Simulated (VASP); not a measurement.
# GaSb3 (Fm-3m) in VASP: notebook, part 2 of 2

VASP 6.6.1. The steps go on from the part before.

### Step 3. Vibrations by perturbation theory, PBEsol

The input, INCAR:

```
PREC = Accurate
ENCUT = 520
EDIFF = 1E-8
ISMEAR = -1
SIGMA = 0.05
LREAL = False
LASPH = True
NELM = 100
ALGO = Normal
ISIF = 2
LWAVE = False
LCHARG = False
GGA = PS
IBRION = 8
NSW = 1
```

The input, KPOINTS:

```
Automatic mesh
0
Gamma
  6 6 6
```

The input, POSCAR:

```
GaSb3
1.0
    0.0000000000      3.7305950000      3.7305950000
    3.7305950000      0.0000000000      3.7305950000
    3.7305950000      3.7305950000      0.0000000000
Sb Ga
3 1
Direct
    0.5000000000      0.5000000000      0.5000000000
    0.7500000000      0.7500000000      0.7500000000
    0.2500000000      0.2500000000      0.2500000000
    0.0000000000      0.0000000000      0.0000000000
```

Potentials or basis: VASP PAW PBE potentials, release 64 (Sb, Ga_d).

The run is started by

```
> cat potpaw_PBE.64/Sb/POTCAR potpaw_PBE.64/Ga_d/POTCAR > POTCAR
> mpirun -np 1 vasp_std > vasp.out
```

OUTCAR:

```text
PREC = Accurate
   ENCUT = 520
   EDIFF = 1E-8
   ISMEAR = -1
   LREAL = False
   LASPH = True
   NELM = 100
   ISIF = 2
   GGA = PS
   IBRION = 8
   NSW = 1

 ion  position               nearest neighbor table
   1  0.500  0.500  0.500-   3 3.23   3 3.23   3 3.23   2 3.23   3 3.23   2 3.23   2 3.23   2 3.23

   2  0.750  0.750  0.750-   1 3.23   1 3.23   1 3.23   1 3.23   4 3.23   4 3.23   4 3.23   4 3.23
                             3 3.73   3 3.73   3 3.73   3 3.73   3 3.73   3 3.73
   3  0.250  0.250  0.250-   4 3.23   4 3.23   4 3.23   1 3.23   4 3.23   1 3.23   1 3.23   1 3.23
                             2 3.73   2 3.73   2 3.73   2 3.73   2 3.73   2 3.73
   4  0.000  0.000  0.000-   2 3.23   2 3.23   2 3.23   2 3.23   3 3.23   3 3.23   3 3.23   3 3.23

  LATTYP: Found a face centered cubic cell.
 ALAT       =     7.4611900000

  Lattice vectors:

 A1 = (   0.0000000000,   3.7305950000,   3.7305950000)
[... 582 lines left out ...]
  2X     0.019402   -0.000000   -0.000000   -0.445765    0.000000    0.000000    0.588202    0.000000    0.000000   -0.161839    0.000000    0.000000
  2Y    -0.000000    0.019402    0.000000    0.000000   -0.445765    0.000000    0.000000    0.588202    0.000000    0.000000   -0.161839    0.000000
  2Z    -0.000000    0.000000    0.019402    0.000000    0.000000   -0.445765    0.000000    0.000000    0.588202    0.000000    0.000000   -0.161839
  3X     0.019402   -0.000000   -0.000000    0.588202    0.000000    0.000000   -0.445765    0.000000    0.000000   -0.161839    0.000000    0.000000
  3Y    -0.000000    0.019402    0.000000    0.000000    0.588202    0.000000    0.000000   -0.445765    0.000000    0.000000   -0.161839    0.000000
  3Z    -0.000000    0.000000    0.019402    0.000000    0.000000    0.588202    0.000000    0.000000   -0.445765    0.000000    0.000000   -0.161839
  4X     0.745811    0.000000    0.000000   -0.151840    0.000000    0.000000   -0.151840    0.000000    0.000000   -0.442131    0.000000    0.000000
  4Y     0.000000    0.745811    0.000000    0.000000   -0.151840    0.000000    0.000000   -0.151840    0.000000    0.000000   -0.442131    0.000000
  4Z     0.000000    0.000000    0.745811    0.000000    0.000000   -0.151840    0.000000    0.000000   -0.151840    0.000000    0.000000   -0.442131

 Eigenvectors and eigenvalues of the dynamical matrix
 ----------------------------------------------------

   1 f  =    1.889431 THz    11.871648 2PiTHz   63.024648 cm-1     7.814057 meV
             X         Y         Z           dx          dy          dz
      3.730595  3.730595  3.730595    -0.693339   -0.050504    0.005218
      5.595892  5.595892  5.595892     0.084005    0.006119   -0.000632
      1.865298  1.865298  1.865298     0.084005    0.006119   -0.000632
      0.000000  0.000000  0.000000     0.706989    0.051499   -0.005321
[... 71 lines left out ...]
  12 f/i=    0.862912 THz     5.421834 2PiTHz   28.783634 cm-1     3.568714 meV
             X         Y         Z           dx          dy          dz
      3.730595  3.730595  3.730595    -0.000000    0.000000   -0.468732
      5.595892  5.595892  5.595892     0.000000   -0.000000    0.475559
      1.865298  1.865298  1.865298     0.000000   -0.000000    0.475559
      0.000000  0.000000  0.000000    -0.000000    0.000000   -0.572694

--------------------------------------------------------------------------------------------------------

 ELASTIC MODULI CONTR FROM IONIC RELAXATION (kBar)
 Direction    XX          YY          ZZ          XY          YZ          ZX
 --------------------------------------------------------------------------------
 XX          -0.0000      0.0000     -0.0000     -0.0000     -0.0000     -0.0000
 YY           0.0000     -0.0000      0.0000     -0.0000      0.0000      0.0000
 ZZ          -0.0000      0.0000     -0.0000      0.0000      0.0000     -0.0000
 XY          -0.0000     -0.0000      0.0000   -742.1094      0.0000      0.0000
 YZ          -0.0000      0.0000      0.0000      0.0000   -742.1094      0.0000
 ZX          -0.0000      0.0000     -0.0000      0.0000      0.0000   -742.1094
 --------------------------------------------------------------------------------
```

OSZICAR:

```text
N       E                     dE             d eps       ncg     rms          rms(c)
DAV:   1     0.154109735570E+03    0.15411E+03   -0.11909E+04   584   0.165E+03
DAV:   2    -0.289699902875E+01   -0.15701E+03   -0.15402E+03   672   0.329E+02
DAV:   3    -0.156991103705E+02   -0.12802E+02   -0.12162E+02   706   0.872E+01
DAV:   4    -0.162556749502E+02   -0.55656E+00   -0.52962E+00   716   0.155E+01
DAV:   5    -0.162712593892E+02   -0.15584E-01   -0.15495E-01   732   0.237E+00    0.303E+00
[... 57 lines left out ...]
RMM:  12    -0.166609727240E+00    0.80127E-07   -0.39618E-08  2172   0.313E-04    0.533E-06
RMM:  13    -0.166609749551E+00   -0.22311E-07   -0.49113E-08  2172   0.212E-04    0.657E-06
RMM:  14    -0.166609702617E+00    0.46934E-07   -0.39277E-08  2112   0.161E-04    0.258E-06
RMM:  15    -0.166609691300E+00    0.11317E-07   -0.53689E-08  2185   0.131E-04    0.146E-06
RMM:  16    -0.166609685945E+00    0.53552E-08   -0.52343E-08  2000   0.116E-04    0.412E-07
 Linear response finished
```

stdout:

```text
POSCAR found type information on POSCAR SbGa
 POSCAR found :  2 types and       4 ions
 scaLAPACK will be used
 -----------------------------------------------------------------------------
|                                                                             |
|                                                                             |
|     You enforced a specific xc type in the INCAR file but a different [...] |
[... 34 lines left out ...]
 Linear response progress:
 first order change of Fermi-energy   0.57720E-04
 force on displaced ion       1 direction 1 :  -0.778   0.000   0.000
 Linear response progress:
 first order change of Fermi-energy  -0.11519E-04
 force on displaced ion       2 direction 1 :  -0.446   0.000   0.000
 Linear response progress:
 first order change of Fermi-energy   0.49026E-04
 force on displaced ion       4 direction 1 :  -0.442   0.000   0.000
 Linear response finished
```

Wall time 14 min (1 thread of Intel Xeon 8259CL, shared host); peak memory 0.42 GiB.

Results:

| Item | Value |
| --- | --- |
| Highest phonon frequency at Γ, LO-TO splitting left out | 63 cm⁻¹ |
| Most unstable mode | 29i cm⁻¹ |

Phonon frequencies in cm⁻¹ (negative: imaginary):
```
              q point                          frequencies
(0.000, 0.000, 0.000)  -29 -29 -29 1 1 1 48 48 48 63 63 63
```

Caveat: the cell stands under pressure or tension, which shifts response properties; some modes are imaginary; the PAW data sets were made with another functional, which shifts forces and pressure a little; spin-orbit coupling is left out, which moves the levels of the heavy elements.

### Step 4. Elastic constants, PBEsol

The input, INCAR:

```
  PREC = Accurate
  ENCUT = 600
  EDIFF = 1E-8
  ISMEAR = -1
  SIGMA = 0.05
  LREAL = F
  LASPH = T
  NELM = 100
  ALGO = Fast
  ISIF = 3
  LWAVE = F
  LCHARG = F
  GGA = PS
  IBRION = 6
  NFREE = 2
  POTIM = 0.015
  NSW = 1
```

KPOINTS is that of step 3.

POSCAR is that of step 3.

Potentials or basis: VASP PAW PBE potentials, release 64 (Sb, Ga_d).

The run is started by

```
> cat potpaw_PBE.64/Sb/POTCAR potpaw_PBE.64/Ga_d/POTCAR > POTCAR
> mpirun -np 1 vasp_std > vasp.out
```

OUTCAR:

```text
PREC = Accurate
   ENCUT = 600
   EDIFF = 1E-8
   ISMEAR = -1
   LREAL = F
   LASPH = T
   NELM = 100
   ISIF = 3
   GGA = PS
   IBRION = 6
   NFREE = 2
   POTIM = 0.015
   NSW = 1

 ion  position               nearest neighbor table
   1  0.500  0.500  0.500-   3 3.23   3 3.23   3 3.23   2 3.23   3 3.23   2 3.23   2 3.23   2 3.23

   2  0.750  0.750  0.750-   1 3.23   1 3.23   1 3.23   1 3.23   4 3.23   4 3.23   4 3.23   4 3.23
                             3 3.73   3 3.73   3 3.73   3 3.73   3 3.73   3 3.73
   3  0.250  0.250  0.250-   4 3.23   4 3.23   4 3.23   1 3.23   4 3.23   1 3.23   1 3.23   1 3.23
                             2 3.73   2 3.73   2 3.73   2 3.73   2 3.73   2 3.73
   4  0.000  0.000  0.000-   2 3.23   2 3.23   2 3.23   2 3.23   3 3.23   3 3.23   3 3.23   3 3.23

  LATTYP: Found a face centered cubic cell.
 ALAT       =     7.4611900000

  Lattice vectors:

 A1 = (   0.0000000000,   3.7305950000,   3.7305950000)
 A2 = (   3.7305950000,   0.0000000000,   3.7305950000)
 A3 = (   3.7305950000,   3.7305950000,   0.0000000000)

Analysis of symmetry for initial positions (statically):
=====================================================================
 Subroutine PRICEL returns:
 Original cell was already a primitive cell.

 Routine SETGRP: Setting up the symmetry group for a
 face centered cubic supercell.

 Subroutine GETGRP returns: Found 48 space group operations
 (whereof 48 operations were pure point group operations)
 out of a pool of 48 trial point group operations.

The static configuration has the point symmetry O_h .

Analysis of symmetry for dynamics (positions and initial velocities):
=====================================================================
 Subroutine PRICEL returns:
 Original cell was already a primitive cell.

 Routine SETGRP: Setting up the symmetry group for a
 face centered cubic supercell.

 Subroutine GETGRP returns: Found 48 space group operations
 (whereof 48 operations were pure point group operations)
 out of a pool of 48 trial point group operations.

The dynamic configuration has the point symmetry O_h .

 Subroutine INISYM returns: Found 48 space group operations
 (whereof 48 operations are pure point group operations),
 and found     1 'primitive' translations

----------------------------------------------------------------------------------------

                                     Primitive cell

  volume of cell :     103.8399

  direct lattice vectors                    reciprocal lattice vectors
     0.000000000  3.730595000  3.730595000    -0.134026878  0.134026878  0.134026878
     3.730595000  0.000000000  3.730595000     0.134026878 -0.134026878  0.134026878
     3.730595000  3.730595000  0.000000000     0.134026878  0.134026878 -0.134026878

[... 242 lines left out ...]

 number of electron      28.0000008 magnetization

------------------------ aborting loop because EDIFF is reached ----------------------------------------
[... 71 lines left out ...]
--------------------------------------- Ionic step       19  -------------------------------------------

 number of electron      28.0000005 magnetization

 Free energy of the ion-electron system (eV)
  ---------------------------------------------------
  ext. energy  EPLUGINS =         0.00000000
  ---------------------------------------------------
  free energy    TOTEN  =       -16.22432003 eV

  energy without entropy =      -16.18800679  energy(sigma->0) =      -16.20616341

 E-fermi :   7.4419     XC(G=0): -10.2977

 val. band max:        7.4317253642   @ k =   0.0000   0.5000   0.1667
 cond. band min:       7.4871654718   @ k =   0.0000   0.3333   0.1667
 fundamental gap:      0.0554401077
 Fermi energy:         7.4418710155

 k-point     1 :       0.0000    0.0000    0.0000
  band No.  band energies     occupation
      1      -7.4990      2.00000
      2      -7.4990      2.00000
      3      -7.4990      2.00000
      4      -7.4865      2.00000
      5      -7.4865      2.00000
      6      -5.1299      2.00000
[... 481 lines left out ...]
      5      -7.4867      2.00000
      6      -3.0655      2.00000
[... 10 lines left out ...]
     17       9.9282      0.00000
     18      10.4741      0.00000

 [... further k-points ...]
[... 5 lines left out ...]
  --------------------------------------------------------------------------------------
  -------------------------------------------------------------------------------------
  Total       -2.2386185     -2.2376855     -2.2376855      0.0000000      0.0000000      0.0000000
  in kB      -34.5403204    -34.5259247    -34.5259247      0.0000000      0.0000000      0.0000000
  external PRESSURE =     -34.5307233 kB  Pullay stress =       0.0000000 kB
[... 19 lines left out ...]
  FREE ENERGIE OF THE ION-ELECTRON SYSTEM (eV)
  ---------------------------------------------------
  free  energy   TOTEN  =       -16.2243200322 eV

  energy  without entropy=      -16.1880067888  energy(sigma->0) =      -16.20616341

 INTERNAL STRAIN TENSORS FROM STRAINED CELLS
 ============================================

 INTERNAL STRAIN TENSOR FOR ION    1 for displacements in x,y,z  (eV/Angst):
          X           Y           Z          XY          YZ          ZX
  --------------------------------------------------------------------------------
  x    -0.00000     0.00000    -0.00000    -0.00000     0.00000     0.00000
  y    -0.00000    -0.00000     0.00000    -0.00000     0.00000    -0.00000
  z    -0.00000     0.00000     0.00000     0.00000     0.00000     0.00000

 INTERNAL STRAIN TENSORS FROM DISPLACED ATOMS
 ============================================

 INTERNAL STRAIN TENSOR FOR ION    1 for displacements in x,y,z  (eV/Angst):
          X           Y           Z          XY          YZ          ZX
  --------------------------------------------------------------------------------
  x     0.00000     0.00000     0.00000     0.00000     0.00000     0.00000
  y     0.00000     0.00000     0.00000     0.00000     0.00000     0.00000
  z     0.00000     0.00000     0.00000     0.00000     0.00000     0.00000

 INTERNAL STRAIN TENSOR FOR ION    4 for displacements in x,y,z  (eV/Angst):
          X           Y           Z          XY          YZ          ZX
  --------------------------------------------------------------------------------
  x     0.00000     0.00000     0.00000     0.00000     0.00000     0.00000
  y     0.00000     0.00000     0.00000     0.00000     0.00000     0.00000
  z     0.00000     0.00000     0.00000     0.00000     0.00000     0.00000

 Eigenvectors and eigenvalues of the dynamical matrix
 ----------------------------------------------------

   1 f  =    1.882126 THz    11.825747 2PiTHz   62.780969 cm-1     7.783845 meV
             X         Y         Z           dx          dy          dz
      3.730595  3.730595  3.730595    -0.689713    0.106425    0.002852
      5.595892  5.595892  5.595892     0.085523   -0.013197   -0.000354
      1.865298  1.865298  1.865298     0.085523   -0.013197   -0.000354
      0.000000  0.000000  0.000000     0.697421   -0.107615   -0.002884
[... 71 lines left out ...]
  12 f/i=    0.873207 THz     5.486524 2PiTHz   29.127065 cm-1     3.611294 meV
             X         Y         Z           dx          dy          dz
      3.730595  3.730595  3.730595    -0.332494    0.332157    0.009202
      5.595892  5.595892  5.595892     0.332663   -0.332326   -0.009206
      1.865298  1.865298  1.865298     0.332663   -0.332326   -0.009206
      0.000000  0.000000  0.000000    -0.410407    0.409991    0.011358

--------------------------------------------------------------------------------------------------------

 ELASTIC MODULI CONTR FROM IONIC RELAXATION (kBar)
 Direction    XX          YY          ZZ          XY          YZ          ZX
 --------------------------------------------------------------------------------
 XX          -0.0000     -0.0000     -0.0000     -0.0000     -0.0000     -0.0000
 YY          -0.0000     -0.0000     -0.0000     -0.0000     -0.0000     -0.0000
 ZZ          -0.0000     -0.0000     -0.0000     -0.0000     -0.0000     -0.0000
 XY          -0.0000     -0.0000     -0.0000   -756.4034     -0.0000      0.0000
 YZ          -0.0000     -0.0000     -0.0000     -0.0000   -756.4034      0.0000
 ZX          -0.0000     -0.0000     -0.0000      0.0000      0.0000   -756.4034
 --------------------------------------------------------------------------------

 TOTAL ELASTIC MODULI (kBar)
 Direction    XX          YY          ZZ          XY          YZ          ZX
 --------------------------------------------------------------------------------
 XX         464.8814    457.3875    457.3875     -0.0000     -0.0000     -0.0000
 YY         457.3875    464.8814    457.3875      0.0000     -0.0000     -0.0000
 ZZ         457.3875    457.3875    464.8814     -0.0000     -0.0000     -0.0000
 XY          -0.0000      0.0000     -0.0000   -899.7906     -0.0000      0.0000
 YZ          -0.0000     -0.0000     -0.0000     -0.0000   -899.7906      0.0000
 ZX          -0.0000     -0.0000     -0.0000      0.0000      0.0000   -899.7906
 --------------------------------------------------------------------------------
```

OSZICAR:

```text
N       E                     dE             d eps       ncg     rms          rms(c)
DAV:   1     0.166732350422E+03    0.16673E+03   -0.12822E+04   608   0.180E+03
DAV:   2    -0.155621467959E+00   -0.16689E+03   -0.16365E+03   634   0.345E+02
DAV:   3    -0.155761070930E+02   -0.15420E+02   -0.14737E+02   730   0.940E+01
[... 280 lines left out ...]
RMM:   6    -0.162243191718E+02   -0.38770E-05   -0.54244E-05  1635   0.565E-02    0.228E-03
RMM:   7    -0.162243200216E+02   -0.84987E-06   -0.96175E-06  1587   0.217E-02    0.184E-03
RMM:   8    -0.162243200125E+02    0.91818E-08   -0.98377E-07  1453   0.938E-03    0.505E-04
RMM:   9    -0.162243200292E+02   -0.16722E-07   -0.36714E-07  1355   0.466E-03    0.315E-04
RMM:  10    -0.162243200322E+02   -0.30273E-08   -0.90253E-08  1065   0.238E-03
  19 F= -.16224320E+02 E0= -.16206163E+02  d E =-.363132E-01
```

Run time: 36 min. Hardware: 1 thread of Oxide Virtual Turin-like, shared host; peak memory 0.44 GiB.

Results:

```yaml
Elastic_constants_C11_C12_C44: 43, 42, -90 GPa
Voigt_bulk_modulus: 43 GPa
Highest_phonon_frequency_at_Γ_LO-TO_splitting_left_out: 63 cm⁻¹
Most_unstable_mode: 29i cm⁻¹
```

Phonon frequencies in cm⁻¹ (negative: imaginary):
```
              q point                          frequencies
(0.000, 0.000, 0.000)  -29 -29 -29 0 0 0 48 48 48 63 63 63
```

Elastic tensor in Voigt notation (GPa, in the Cartesian axes of the cell as first typed):
```
 43  42  42   0   0   0
 42  43  42   0   0   0
 42  42  43   0   0   0
  0   0   0 -90   0   0
  0   0   0   0 -90   0
  0   0   0   0   0 -90
```

Clamped-ion elastic tensor (GPa):
```
 43  42  42   0   0   0
 42  43  42   0   0   0
 42  42  43   0   0   0
  0   0   0 -14   0   0
  0   0   0   0 -14   0
  0   0   0   0   0 -14
```

Pressure term: the cell is under a tension of 3.5 GPa (a pressure of −3.5 GPa), the mean of the first three numbers on the first "in kB" line of OUTCAR. That line isn't among those quoted here. By convention, VASP's IBRION = 6 tables give the curvature of the energy in logarithmic strain, while the moduli and stability follow from the slopes of stress against strain. In a stressed cell the two differ by the pressure in the nine constants of the upper-left block (C11, C12, …, C33). So 3.5 GPa was taken from those nine, and the others, such as C44, are unchanged. That makes C11 43 GPa in place of 46, and the Voigt bulk modulus 43 GPa in place of 46. The table in the OUTCAR excerpt is as VASP printed it.

Caveat: the cell is under stress, which shifts elastic constants; some modes are imaginary; the elastic tensor has a negative eigenvalue, so either the cell is unstable as it stands or the mesh is too thin; the PAW data sets were made with another functional, which shifts forces and pressure a little; spin-orbit coupling is left out, which moves the levels of the heavy elements.

A closer look at the VASP input:

The output of one of the VASP runs behind these results (GaSb3, PBEsol, 6×6×6 mesh) holds a warning:

```
Your highest band is occupied at some k-points! Unless you are
performing a calculation for an insulator or semiconductor, without
unoccupied bands, you have included TOO FEW BANDS!! Please increase
the parameter NBANDS in file INCAR to ensure that the highest band
is unoccupied at all k-points. It is always recommended to include
a few unoccupied bands to accelerate the convergence of
molecular-dynamics runs (even for insulators or semiconductors),
since the presence of unoccupied bands improves wavefunction
prediction and helps to suppress 'band-crossings'.
```

With 18 bands the highest one wasn't always empty. A run without an empty band can't tell whether further states should be occupied, and if they should, its results are off.

The run was repeated with this line in the INCAR, all else as before:

```
NBANDS = 26
```

The warning no longer appears.

|  | first run | second run |
| --- | --- | --- |
| lowest mode of the calculated cell (cm⁻¹) | -29 | -29 |
| highest mode of the calculated cell (cm⁻¹) | 63 | 63 |

A negative frequency stands for an imaginary one. Here the values hardly move, which could only be known by checking.

Both runs used VASP 6.6.1, the later one in a build with local bug fixes. The second took 6.9 min on one core of an Intel Xeon Platinum 8375C, on a shared host.
